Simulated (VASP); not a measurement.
# WSe2 (P-6m2) in VASP: G0W0 quasiparticle levels with PBE

Aim: the G0W0 quasiparticle levels of WSe2 with PBE.

All numbers are computed with VASP 6.6.1; they aren't measurements. Logs are shortened: lines on timing, memory, paths and dates and some standing lists are left out, and cuts for length are marked.

## (1) The cell of the first run

Symmetry: P-6m2, No. 187, hexagonal system. Conventional cell: a = 3.297 Å, b = 3.297 Å, c = 7.184 Å, α = 90.00°, β = 90.00°, γ = 120.00°. W (site symmetry -6m2) has 6 Se at 2.53 Å and 6 W at 3.30 Å within 3.3 Å. Se (site symmetry 3m) has 3 W at 2.53 Å and 6 Se at 3.30 Å within 3.3 Å.

## (2) G0W0 quasiparticle levels, PBE

Input file POSCAR:

```
WSe2
1.0
    3.2972128799      0.0000000000      0.0000000000
   -1.6486064400      2.8554701157      0.0000000000
    0.0000000000      0.0000000000      7.1842680083
W Se
1 2
Direct
    0.0000000000      0.0000000000      0.0000000000
    0.3333333333      0.6666666667      0.2319180935
    0.3333333333      0.6666666667      0.7680819065
```

Input file INCAR.step1:

```
SYSTEM = WSe2
PREC     = Accurate       ! precision mode
ENCUT    = 500            ! plane-wave cutoff, eV
EDIFF    = 1E-8           ! SCF threshold, eV
ISMEAR   = 0              ! smearing method
SIGMA    = 0.01           ! smearing width, eV
LREAL    = .False.        ! projectors in reciprocal space
LASPH    = .True.         ! aspherical terms in the spheres
NELM     = 80             ! most SCF steps
ALGO     = Normal         ! electronic algorithm
LWAVE    = .True.         ! write WAVECAR
LCHARG   = .False.        ! write CHGCAR
GGA      = PE             ! functional
```

Input file INCAR.step2:

```
SYSTEM = WSe2
PREC     = Accurate       ! precision mode
ENCUT    = 500            ! plane-wave cutoff, eV
EDIFF    = 1E-8           ! SCF threshold, eV
ISMEAR   = 0              ! smearing method
SIGMA    = 0.01           ! smearing width, eV
LREAL    = .False.        ! projectors in reciprocal space
LASPH    = .True.         ! aspherical terms in the spheres
NELM     = 1              ! most SCF steps
ALGO     = Exact          ! electronic algorithm
LWAVE    = .True.         ! write WAVECAR
LCHARG   = .False.        ! write CHGCAR
GGA      = PE             ! functional
NBANDS   = 514            ! bands
LOPTICS  = .True.         ! frequency-dependent dielectric function
ISTART   = 1
```

Input file INCAR.step3:

```
SYSTEM = WSe2
PREC     = Accurate       ! precision mode
ENCUT    = 500            ! plane-wave cutoff, eV
EDIFF    = 1E-8           ! SCF threshold, eV
ISMEAR   = 0              ! smearing method
SIGMA    = 0.01           ! smearing width, eV
LREAL    = .False.        ! projectors in reciprocal space
LASPH    = .True.         ! aspherical terms in the spheres
ALGO     = EVGW0          ! electronic algorithm
LWAVE    = .False.        ! write WAVECAR
LCHARG   = .False.        ! write CHGCAR
GGA      = PE             ! functional
NELMGW   = 1            
NBANDS   = 514            ! bands
ENCUTGW  = 200            ! cutoff of the response function
NOMEGA   = 48             ! frequency points
PRECFOCK = Fast         
ISTART   = 1            
NBANDSGW = 21
```

Input file KPOINTS:

```
regular mesh
0
Gamma
  6 6 2
  0 0 0
```

Potentials or basis: VASP PAW PBE potentials, release 64 (W_sv_GW, Se_GW).

Command:

```console
> cat potpaw_PBE.64/W_sv_GW/POTCAR potpaw_PBE.64/Se_GW/POTCAR > POTCAR
> cp INCAR.step1 INCAR
> mpirun -np 1 vasp_std > vasp.out
> cp INCAR.step2 INCAR
> mpirun -np 1 vasp_std > vasp.out
> cp INCAR.step3 INCAR
> mpirun -np 1 vasp_std > vasp.out
```

OUTCAR:

```text
SYSTEM = WSe2
   PREC = Accurate
   ENCUT = 500
   EDIFF = 1E-8
   ISMEAR = 0
   LREAL = .False.
   LASPH = .True.
   GGA = PE
   NELMGW = 1
   ENCUTGW = 200
   PRECFOCK = Fast
   ISTART = 1

 ion  position               nearest neighbor table
   1  0.000  0.000  0.000-   2 2.53   3 2.53   2 2.53   3 2.53   2 2.53   3 2.53
   2  0.333  0.667  0.232-   1 2.53   1 2.53   1 2.53
   3  0.333  0.667  0.768-   1 2.53   1 2.53   1 2.53

  LATTYP: Found a hexagonal cell.
 ALAT       =     3.2972128799
 C/A-ratio  =     2.1788911635

  Lattice vectors:

 A1 = (   3.2972128799,   0.0000000000,   0.0000000000)
 A2 = (  -1.6486064400,   2.8554701157,   0.0000000000)
 A3 = (   0.0000000000,   0.0000000000,   7.1842680083)

Analysis of symmetry for initial positions (statically):
=====================================================================
 Subroutine PRICEL returns:
 Original cell was already a primitive cell.

 Routine SETGRP: Setting up the symmetry group for a
 hexagonal supercell.

 Subroutine GETGRP returns: Found 12 space group operations
 (whereof 12 operations were pure point group operations)
 out of a pool of 24 trial point group operations.

The static configuration has the point symmetry D_3h.

Analysis of symmetry for dynamics (positions and initial velocities):
=====================================================================
 Subroutine PRICEL returns:
 Original cell was already a primitive cell.

 Routine SETGRP: Setting up the symmetry group for a
 hexagonal supercell.

 Subroutine GETGRP returns: Found 12 space group operations
 (whereof 12 operations were pure point group operations)
 out of a pool of 24 trial point group operations.

The dynamic configuration has the point symmetry D_3h.

 Subroutine INISYM returns: Found 12 space group operations
 (whereof 12 operations are pure point group operations),
 and found     1 'primitive' translations

----------------------------------------------------------------------------------------

                                     Primitive cell

  volume of cell :      67.6406

  direct lattice vectors                    reciprocal lattice vectors
     3.297212880  0.000000000  0.000000000     0.303286453  0.175102515  0.000000000
    -1.648606440  2.855470116  0.000000000     0.000000000  0.350205031  0.000000000
[... 45 lines left out ...]
  0.166667  0.000000  0.000000      6.000000
  0.333333  0.000000  0.000000      6.000000
  0.500000  0.000000  0.000000      3.000000
  0.166667  0.166667  0.000000      6.000000
  0.333333  0.166667  0.000000     12.000000
  0.333333  0.333333  0.000000      2.000000
  0.000000  0.000000  0.500000      1.000000
  0.166667  0.000000  0.500000      6.000000
  0.333333  0.000000  0.500000      6.000000
  0.500000  0.000000  0.500000      3.000000
  0.166667  0.166667  0.500000      6.000000
  0.333333  0.166667  0.500000     12.000000
  0.333333  0.333333  0.500000      2.000000
   k-points           NKPTS =     14   k-points in BZ     NKDIM =     72   number of bands    NBANDS=    514
   number of dos      NEDOS =    301   number of ions     NIONS =      3
   total plane-waves  NPLWV =  31104
   dimension x,y,z NGX =    24 NGY =   24 NGZ =   54
   dimension x,y,z NGXF=    48 NGYF=   48 NGZF=  108
   ions per type =               1   2
   NGX,Y,Z   is equivalent  to a cutoff of  12.10, 12.10, 12.50 a.u.
   NGXF,Y,Z  is equivalent  to a cutoff of  24.20, 24.20, 24.99 a.u.
 SYSTEM =  WSe2
   PREC   = accura    normal or accurate (medium, high low for compatibility)
   ISTART =      1    job   : 0-new  1-cont  2-samecut
   ICHARG =      0    charge: 1-file 2-atom 10-const
   ISPIN  =      1    spin polarized calculation?
   LNONCOLLINEAR =      F non collinear calculations
   LSORBIT =      F    spin-orbit coupling
   LASPH  =      T    aspherical Exc in radial PAW
   ENCUT  =  500.0 eV  36.75 Ry    6.06 a.u.   6.01  6.01 13.10*2*pi/ulx,y,z
   NELM   =     60;   NELMIN=  2; NELMDL=  0     # of ELM steps
   EDIFF  = 0.1E-07   stopping-criterion for ELM
   LREAL  =      F    real-space projection
   EDIFFG = 0.1E-06   stopping-criterion for IOM
   NSW    =      0    number of steps for IOM
   IBRION =     -1    ionic relax: 0-MD 1-quasi-New 2-CG
   NFREE  =      0    steps in history (QN), initial steepest desc. (CG)
   ISIF   =      0    stress and relaxation
   ISYM   =      3    0-nonsym 1-usesym 2-fastsym
   POTIM  = 0.5000    time-step for ionic-motion
   TEBEG  =    0.0;   TEEND  =   0.0 temperature during run
   PSTRESS=    0.0 pullay stress
   NELECT =      26.0000    total number of electrons
   NUPDOWN=      -1.0000    fix difference up-down
   EMIN   =  10.00;   EMAX   =-10.00  energy-range for DOS
   EFERMI =   0.00;   METHOD = LEGACY
   ISMEAR =     0;   SIGMA  =   0.01  broadening in eV -4-tet -1-fermi 0-gaus
   EFERMI_NEDOS =   21; number of points for ismear=-14 and -15
   IALGO  =     38    algorithm
   IMIX   =      4    mixing-type and parameters
     AMIX     =   0.40;   BMIX     =  1.00
     AMIX_MAG =   1.60;   BMIX_MAG =  1.00
  volume/ion in A,a.u.               =      22.55       152.15
  Fermi-wavevector in a.u.,A,eV,Ry     =   1.190320  2.249378 19.277559  1.416861
  Thomas-Fermi vector in A             =   2.326407
   LORBIT       =      0    0 simple, 1 ext, 2 COOP (PROOUT), +10 PAW based schemes
   GGA     = PE    functional components
   LHFCALC =     T    Hartree Fock is set to
   PRECFOCK=fast      Normal, Fast or Accurate (Low or Medium for compatibility)
   ENCUT4O =  -1.0   cutoff for four orbital integrals eV
   NKREDX  =     1    reduce k-point grid by
   NKREDY  =     1    reduce k-point grid by
   NKREDZ  =     1    reduce k-point grid by
   AEXX    =    1.0000 exact exchange contribution
   HFSCREEN=    0.0000 screening length (either q_TF or 0.3 A-1)
   HFSCREENC=   0.0000 screening length for correlation (either q_TF or 0.3 A-1)
   ENCUTFOCK=  -1.0 apply spherical cutoff to Coloumb kernel
   IVDW    =     0    specifies the selected vdW correction
   LEPSILON=     F    determine dielectric tensor
   LRPA    =     F    only Hartree local field effects (RPA)
   LRPAFORCE           =     F    calculate RPA forces
   ENCUTGW             = 200.0    cutoff for response function in eV
   ENCUTGWSOFT         = 160.0    soft cutoff for Coulomb kernel in GW response function in eV
   ENCUTLF             =  -1.0    cutoff for local field effects
   NELMGW              =     1    number of iterations in solving QP/BSE equation
   NELMHF              =     1    number of iterations in the inner HF iteration
   NKREDLFX            =     1    NKREDLFY  =   1   NKREDLFZ  =   1
 non-spin polarized calculation
 Gauss-broadening in eV      SIGMA  =   0.01
  energy-cutoff  :      500.00
  volume of cell :       67.64
 maximum number of plane-waves:      1746
  NGX = 14; NGY = 14; NGZ = 30
   NGX = 13   NGY = 13   NGZ = 27
 maximum number of plane-waves:       444

 QP shifts <psi_nk| G(iteration)W_0 |psi_nk>: iteration 1
 for sc-GW calculations column KS-energies equals QP-energies in previous step
 and V_xc(KS)=  KS-energies - (<T + V_ion + V_H > + <T+V_H+V_ion>^1  + <V_x>^1)

 k-point   1 :       0.0000    0.0000    0.0000
  band No.  KS-energies  QP-energies   sigma(KS)   V_xc(KS)     V^pw_x(r,r')   Z            occupation Imag(sigma)

      1     -68.8990     -69.5598     -23.8017     -22.6546     -38.6766       0.5761       2.0000       2.8568
      2     -33.1461     -34.3407     -23.1785     -21.4022     -31.8856       0.6725       2.0000       1.6415
      3     -33.0216     -34.1387     -23.1867     -21.5193     -31.7684       0.6700       2.0000       1.4209
      4     -33.0216     -34.1387     -23.1867     -21.5193     -31.7684       0.6700       2.0000       1.4209
      5      -9.7182     -10.7194     -14.0556     -12.6890     -20.4591       0.7326       2.0000       1.8663
      6      -8.3378      -9.3157     -14.3352     -12.9903     -20.1951       0.7272       2.0000       1.5932
[... 338 lines left out ...]
     20      12.9589      12.8281      -7.5911      -7.4313      -3.1857       0.8187       0.0000      -0.4619
     21      15.0559      15.0503      -8.8803      -8.8734      -3.8937       0.8138       0.0000      -0.6994
```

OUTCAR.step1:

```text
SYSTEM = WSe2
   PREC = Accurate
   ENCUT = 500
   EDIFF = 1E-8
   ISMEAR = 0
   LREAL = .False.
   LASPH = .True.
   NELM = 80
[... 490 lines left out ...]
      0.00000      0.00000      0.00000        -0.000000     -0.000000      0.000000
     -0.00000      1.90365      1.66616         0.000000     -0.000000      0.312004
     -0.00000      1.90365      5.51811        -0.000000      0.000000     -0.312004
 -----------------------------------------------------------------------------------
    total drift:                                0.000000     -0.000000     -0.000000

  FREE ENERGIE OF THE ION-ELECTRON SYSTEM (eV)
  ---------------------------------------------------
  free  energy   TOTEN  =       -23.6592634004 eV

  energy  without entropy=      -23.6592634004  energy(sigma->0) =      -23.65926340
```

Run time: 34 min. Hardware: 1 thread of Intel Xeon 6975P-C (Granite Rapids), shared host; peak memory 1.6 GiB.

Results:

```yaml
Band_gap_on_the_k_mesh_mean-field_level: 1.37 eV, indirect (least direct gap 1.55 eV)
Quasiparticle_gap: 1.94 eV
Least_direct_quasiparticle_gap: 2.20 eV
```

Mean-field levels at points of the mesh, in eV from the valence-band top:
| k point | band 10 | band 11 | band 12 | band 13 | band 14 | band 15 | band 16 | band 17 |
| --- | --- | --- | --- | --- | --- | --- | --- | --- |
| (0.00, 0.00, 0.00) | -1.54 | -1.31 | -1.31 | -0.74 | 2.93 | 2.93 | 3.06 | 3.06 |
| (0.50, 0.00, 0.00) | -3.08 | -1.88 | -1.22 | -1.04 | 2.35 | 2.59 | 3.96 | 4.05 |
| (0.00, 0.00, 0.50) | -2.46 | -1.33 | -1.33 | 0.00 | 2.87 | 2.87 | 3.14 | 3.14 |
| (0.50, 0.00, 0.50) | -3.10 | -2.56 | -0.98 | -0.92 | 2.36 | 2.80 | 3.33 | 4.30 |

Caveat: the k points lie up to 0.44 Å⁻¹ apart; screening cutoff and mesh are small and nothing is extrapolated, so the quasiparticle values aren't converged; spin-orbit coupling is left out, which moves the levels of the heavy elements. A k mesh can miss the band edges.

Follow-up:

There is a warning in the output of the VASP run above:

```
Automatic setting of frequency mesh for GW failed. Frequency mesh
properly not suitable for determining QP energies. Consider
increasing number of kpoints.
```

The frequency grid, with NOMEGA = 48 and OMEGAMAX left to VASP, is too coarse for a Kohn–Sham gap of 1.37 eV. By default VASP stretches the grid to reach the deepest valence level, and W_sv_GW holds deep semicore states, so few points are left for the transitions near the gap. The warning speaks of k-points, but it appears when OMEGAMAX/NOMEGA is more than about half the Kohn–Sham gap, and a denser frequency grid ends it on the same k mesh.

So the calculation was run again with these lines in the INCAR, and nothing else changed:

```
NOMEGA = 96
OMEGAMAX = 30
```

The warning no longer appears. A third run, with NOMEGA = 192, tests whether that is enough.

|  | first run | second run | third run |
| --- | --- | --- | --- |
| quasiparticle gap (eV) | 1.94 | 1.76 | 1.75 |
| least direct quasiparticle gap (eV) | 2.20 | 2.04 | 2.04 |

The coarse grid made the gap 0.18 eV wider than the second run's. Refining further moves it by only 0.01 eV, so about 1.75 eV is the value to keep from these settings. The k mesh, the bands and the response cutoff are unchanged, so this says nothing about their convergence.

All runs used VASP 6.6.1, the later ones in a build with local bug fixes that don't change this comparison. The second took 64 min on one core of an Intel Xeon Platinum 8375C, on a shared host.
